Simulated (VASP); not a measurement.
# MgSnO2 (P4mm) in VASP: a series of runs

One crystal, MgSnO2, is run at these levels: PBE; tasks: single point, relaxation of cell and atoms.

All numbers are computed with VASP 6.6.1; they aren't measurements. Logs are shortened: lines on timing, memory, paths and dates and some standing lists are left out, and cuts for length are marked.

## 1. Starting point

Symmetry: P4mm, No. 99, tetragonal system. The conventional cell has a = 3.898 Å, b = 3.898 Å, c = 5.220 Å, α = 90.00°, β = 90.00°, γ = 90.00°. Mg (site symmetry 4mm) is surrounded by 4 O at 2.00 Å. Sn (site symmetry 4mm) is surrounded by 4 O at 2.24 Å. Around O (site symmetry 2mm) lie 2 Mg at 2.00 Å and 2 Sn at 2.24 Å. O (site symmetry 2mm) has 2 Mg at 2.00 Å and 2 Sn at 2.24 Å as nearest neighbours.

The cell was built by a generator and needn't be a form met in nature.

## 2. Single point, PBE

File INCAR:

```
SYSTEM = MgSnO2
ALGO     = Fast           ! electronic algorithm
EDIFF    = 1E-5           ! SCF threshold, eV
ENCUT    = 520            ! plane-wave cutoff, eV
GGA      = PE             ! functional
ISIF     = 2              ! what is computed and relaxed
ISMEAR   = 0              ! smearing method
KPAR     = 4            
LASPH    = .TRUE.         ! aspherical terms in the spheres
LCHARG   = .FALSE.        ! write CHGCAR
LREAL    = Auto         
LWAVE    = .FALSE.        ! write WAVECAR
NELM     = 80             ! most SCF steps
PREC     = Normal         ! precision mode
SIGMA    = 0.05           ! smearing width, eV
```

File KPOINTS:

```
k-points
0
G
  3 5 4
  0 0 0
```

File POSCAR:

```
MgSnO2
1.0
    7.7968200000      0.0000000000      0.0000000000
    0.0000000000      3.8984100000      0.0000000000
    0.0000000000      0.0000000000      5.2203500000
Mg Sn O
2 2 4
Direct
    0.0000000000      0.0000000000      0.9000070000
    0.5000000000      0.0000000000      0.9000070000
    0.2500000000      0.5000000000      0.2004520000
    0.7500000000      0.5000000000      0.2004520000
    0.2500000000      0.0000000000      0.9897820000
    0.7500000000      0.0000000000      0.9897820000
    0.0000000000      0.5000000000      0.9897820000
    0.5000000000      0.5000000000      0.9897820000
```

Potentials or basis: VASP PAW PBE potentials, release 64 (Mg, Sn_d, O).

The run is started by

```sh
$ cat potpaw_PBE.64/Mg/POTCAR potpaw_PBE.64/Sn_d/POTCAR potpaw_PBE.64/O/POTCAR > POTCAR
$ mpirun -np 4 vasp_std > vasp.out
```

OUTCAR:

```text
SYSTEM = MgSnO2
   EDIFF = 1E-5
   ENCUT = 520
   GGA = PE
   ISIF = 2
   ISMEAR = 0
   LASPH = .TRUE.
   LREAL = Auto
   NELM = 80
   PREC = Normal

 ion  position               nearest neighbor table
   1  0.000  0.000  0.900-   5 2.00   6 2.00   7 2.00   7 2.00   3 3.17   3 3.17   4 3.17   4 3.17

   2  0.500  0.000  0.900-   5 2.00   6 2.00   8 2.00   8 2.00   3 3.17   3 3.17   4 3.17   4 3.17

   3  0.250  0.500  0.200-   5 2.24   7 2.24   8 2.24   5 2.24   1 3.17   1 3.17   2 3.17   2 3.17

   4  0.750  0.500  0.200-   6 2.24   7 2.24   8 2.24   6 2.24   1 3.17   1 3.17   2 3.17   2 3.17

   5  0.250  0.000  0.990-   1 2.00   2 2.00   3 2.24   3 2.24
   6  0.750  0.000  0.990-   1 2.00   2 2.00   4 2.24   4 2.24
   7  0.000  0.500  0.990-   1 2.00   1 2.00   4 2.24   3 2.24
   8  0.500  0.500  0.990-   2 2.00   2 2.00   4 2.24   3 2.24

  LATTYP: Found a simple orthorhombic cell.
 ALAT       =     3.8984100000
 B/A-ratio  =     1.3390972217
 C/A-ratio  =     2.0000000000

  Lattice vectors:

 A1 = (   0.0000000000,   3.8984100000,   0.0000000000)
 A2 = (   0.0000000000,   0.0000000000,   5.2203500000)
 A3 = (   7.7968200000,   0.0000000000,   0.0000000000)

Analysis of symmetry for initial positions (statically):
=====================================================================
 Subroutine PRICEL returns following result:

  LATTYP: Found a simple tetragonal cell.
 ALAT       =     3.8984100000
 C/A-ratio  =     1.3390972217

  Lattice vectors:

 A1 = (   3.8984100000,   0.0000000000,   0.0000000000)
 A2 = (   0.0000000000,   3.8984100000,   0.0000000000)
 A3 = (   0.0000000000,   0.0000000000,   5.2203500000)

   2 primitive cells build up your supercell.

 Routine SETGRP: Setting up the symmetry group for a
 simple orthorhombic supercell.

 Subroutine GETGRP returns: Found  4 space group operations
 (whereof  4 operations were pure point group operations)
 out of a pool of  8 trial point group operations.

The static configuration has the point symmetry C_2v.

Analysis of symmetry for dynamics (positions and initial velocities):
=====================================================================
 Subroutine PRICEL returns following result:

  LATTYP: Found a simple tetragonal cell.
 ALAT       =     3.8984100000
 C/A-ratio  =     1.3390972217

[... 114 lines left out ...]
   EDIFFG = 0.1E-03   stopping-criterion for IOM
   NSW    =      0    number of steps for IOM
   IBRION =     -1    ionic relax: 0-MD 1-quasi-New 2-CG
   NFREE  =      0    steps in history (QN), initial steepest desc. (CG)
   ISIF   =      2    stress and relaxation
   ISYM   =      2    0-nonsym 1-usesym 2-fastsym
   POTIM  = 0.5000    time-step for ionic-motion
   TEBEG  =    0.0;   TEEND  =   0.0 temperature during run
   PSTRESS=    0.0 pullay stress
   NELECT =      56.0000    total number of electrons
   NUPDOWN=      -1.0000    fix difference up-down
   EMIN   =  10.00;   EMAX   =-10.00  energy-range for DOS
   EFERMI =   0.00;   METHOD = LEGACY
   ISMEAR =     0;   SIGMA  =   0.05  broadening in eV -4-tet -1-fermi 0-gaus
   EFERMI_NEDOS =   21; number of points for ismear=-14 and -15
   IALGO  =     68    algorithm
   IMIX   =      4    mixing-type and parameters
     AMIX     =   0.40;   BMIX     =  1.00
     AMIX_MAG =   1.60;   BMIX_MAG =  1.00
  volume/ion in A,a.u.               =      19.83       133.85
  Fermi-wavevector in a.u.,A,eV,Ry     =   1.156918  2.186258 18.210848  1.338460
  Thomas-Fermi vector in A             =   2.293534
   LORBIT       =      0    0 simple, 1 ext, 2 COOP (PROOUT), +10 PAW based schemes
   GGA     = PE    functional components
   LHFCALC =     F    Hartree Fock is set to
   AEXX    =    0.0000 exact exchange contribution
   IVDW    =     0    specifies the selected vdW correction
   LEPSILON=     F    determine dielectric tensor
   LRPA    =     F    only Hartree local field effects (RPA)
 non-spin polarized calculation
 RMM-DIIS sequential band-by-band and
 Gauss-broadening in eV      SIGMA  =   0.05
  energy-cutoff  :      520.00
  volume of cell :      158.67
 maximum number of plane-waves:      4308
   NGX = 29   NGY = 15   NGZ = 19

 number of electron      55.9999917 magnetization

 Free energy of the ion-electron system (eV)
  ---------------------------------------------------
  ext. energy  EPLUGINS =         0.00000000
  ---------------------------------------------------
  free energy    TOTEN  =       -44.68374698 eV

  energy without entropy =      -44.68374698  energy(sigma->0) =      -44.68374698

 E-fermi :   2.5921     XC(G=0):  -8.3433

 val. band max:        2.3386075370   @ k =   0.0000   0.0000   0.5000
 cond. band min:       4.0281150500   @ k =   0.0000   0.0000   0.5000
 fundamental gap:      1.6895075129
 Fermi energy:         2.5921089333

 k-point     1 :       0.0000    0.0000    0.0000
  band No.  band energies     occupation
      1     -18.1237      2.00000
      2     -18.0267      2.00000
      3     -18.0241      2.00000
      4     -17.8769      2.00000
      5     -17.8663      2.00000
      6     -17.8662      2.00000
[... 637 lines left out ...]
     32       7.1014      0.00000
     33       7.3447      0.00000

------------------------ aborting loop because EDIFF is reached ----------------------------------------

  FORCE on cell =-STRESS in cart. coord.  units (eV):
  Direction    XX          YY          ZZ          XY          YZ          ZX
  --------------------------------------------------------------------------------------
  -------------------------------------------------------------------------------------
  Total        0.0385792      0.0348711      0.0565258      0.0000000      0.0000000      0.0000000
  in kB        0.3895464      0.3521049      0.5707593      0.0000000      0.0000000      0.0000000
  external PRESSURE =       0.4374702 kB  Pullay stress =       0.0000000 kB

 VOLUME and BASIS-vectors are now :
 -----------------------------------------------------------------------------
  energy-cutoff  :      520.00
  volume of cell :      158.67
      direct lattice vectors                 reciprocal lattice vectors
     7.796820000  0.000000000  0.000000000     0.128257418  0.000000000  0.000000000
     0.000000000  3.898410000  0.000000000     0.000000000  0.256514836  0.000000000
     0.000000000  0.000000000  5.220350000     0.000000000  0.000000000  0.191558037

 POSITION                                       TOTAL-FORCE (eV/Angst)
 -----------------------------------------------------------------------------------
      0.00000      0.00000      4.69835         0.000000      0.000000      0.004698
      3.89841      0.00000      4.69835         0.000000      0.000000      0.004698
      1.94921      1.94921      1.04643         0.000000     -0.000000      0.005381
      5.84762      1.94921      1.04643        -0.000000      0.000000      0.005381
      1.94921      0.00000      5.16701         0.000000      0.000000     -0.005461
      5.84762      0.00000      5.16701        -0.000000      0.000000     -0.005461
      0.00000      1.94921      5.16701         0.000000      0.000000     -0.004618
      3.89841      1.94921      5.16701         0.000000     -0.000000     -0.004618
 -----------------------------------------------------------------------------------
    total drift:                                0.000000      0.000000     -0.032685

  FREE ENERGIE OF THE ION-ELECTRON SYSTEM (eV)
  ---------------------------------------------------
  free  energy   TOTEN  =       -44.6837469787 eV

  energy  without entropy=      -44.6837469787  energy(sigma->0) =      -44.68374698
```

OSZICAR:

```text
N       E                     dE             d eps       ncg     rms          rms(c)
DAV:   1     0.649354560096E+03    0.64935E+03   -0.26836E+04  1221   0.201E+03
DAV:   2     0.671022677703E+02   -0.58225E+03   -0.56773E+03  1356   0.554E+02
DAV:   3    -0.472338069313E+02   -0.11434E+03   -0.11153E+03  1373   0.214E+02
DAV:   4    -0.546104150201E+02   -0.73766E+01   -0.73524E+01  1366   0.605E+01
DAV:   5    -0.548489997623E+02   -0.23858E+00   -0.23828E+00  1551   0.111E+01    0.174E+01
RMM:   6    -0.444484365671E+02    0.10401E+02   -0.44390E+01  1533   0.288E+01    0.579E+00
RMM:   7    -0.448324710467E+02   -0.38403E+00   -0.75545E+00  1714   0.117E+01    0.422E+00
RMM:   8    -0.447195927561E+02    0.11288E+00   -0.13600E+00  1591   0.623E+00    0.122E+00
RMM:   9    -0.446810427445E+02    0.38550E-01   -0.28852E-01  1792   0.283E+00    0.809E-01
RMM:  10    -0.446922161820E+02   -0.11173E-01   -0.27890E-01  1577   0.210E+00    0.710E-01
RMM:  11    -0.446823686707E+02    0.98475E-02   -0.62778E-02  1564   0.138E+00    0.589E-02
RMM:  12    -0.446834080071E+02   -0.10393E-02   -0.92548E-03  1717   0.548E-01    0.458E-02
RMM:  13    -0.446837106283E+02   -0.30262E-03   -0.22463E-03  1783   0.206E-01    0.500E-02
RMM:  14    -0.446837585116E+02   -0.47883E-04   -0.24475E-04  1457   0.813E-02    0.392E-02
RMM:  15    -0.446837426146E+02    0.15897E-04   -0.28363E-04  1396   0.763E-02    0.429E-03
RMM:  16    -0.446837469787E+02   -0.43641E-05   -0.37184E-05  1220   0.369E-02
   1 F= -.44683747E+02 E0= -.44683747E+02  d E =-.323740E-14
```

It took 24 s on 4 MPI ranks of AMD EPYC 7R13 (Zen 3), shared host; peak memory 0.2 GiB.

What came out:

| Item | Value |
| --- | --- |
| Free energy | -44.6837 eV |
| Pressure | 0.0 GPa |
| Largest force | 0.005 eV/Å |
| Band gap on the k mesh | 1.69 eV |

Forces on the atoms (eV/Å):
```
Mg   0.000  0.000  0.005
Mg   0.000  0.000  0.005
Sn   0.000  0.000  0.005
Sn   0.000  0.000  0.005
O    0.000  0.000 -0.005
O    0.000  0.000 -0.005
O    0.000  0.000 -0.005
O    0.000  0.000 -0.005
```

Levels at points of the mesh, in eV from the valence-band top:
```csv
k point,band 24,band 25,band 26,band 27,band 28,band 29,band 30,band 31,band 32,band 33
"(0.00, 0.00, 0.00)",-1.90,-1.67,-1.57,-1.57,-0.44,2.06,3.08,5.05,5.74,6.47
"(0.00, 0.00, 0.50)",-1.71,-1.57,-1.57,-0.61,0.00,1.69,2.94,4.93,5.36,5.43
```

Caveat: spin-orbit coupling is left out, which moves the levels of the heavy elements; an odd mesh through Γ misses points on the zone boundary, where band edges often lie. As with any semilocal functional, this PBE gap is likely too small.

(Part 1 of 2 ends here.)

Refining the calculation:

The output of the VASP run above holds a warning:

```
You have a (more or less) 'small supercell' and for smaller cells
it is recommended to use the reciprocal-space projection scheme!
The real-space optimization is not efficient for small cells and it
is also less accurate ...
Therefore, set LREAL=.FALSE. in the INCAR file.
```

LREAL = Auto evaluates the projectors on a real-space grid. That approximation is meant to save time in large cells, and LREAL = .FALSE. avoids its error.

The run was repeated with this line in the INCAR, all else as before:

```
LREAL = .FALSE.
```

The warning no longer appears.

|  | first run | second run |
| --- | --- | --- |
| energy per atom, σ → 0 (eV) | -5.5855 | -5.5850 |
| pressure (GPa) | 0.04 | 0.06 |
| gap on the k mesh (eV) | 1.69 | 1.69 |
| largest force on an atom (eV/Å) | 0.005 | 0.001 |

Here the changes are small in absolute terms, which could only be known by checking.

Both runs used VASP 6.6.1, the later one in a build with local bug fixes. The second took 57 s on one core of an Intel Xeon Platinum 8375C, on a shared host.
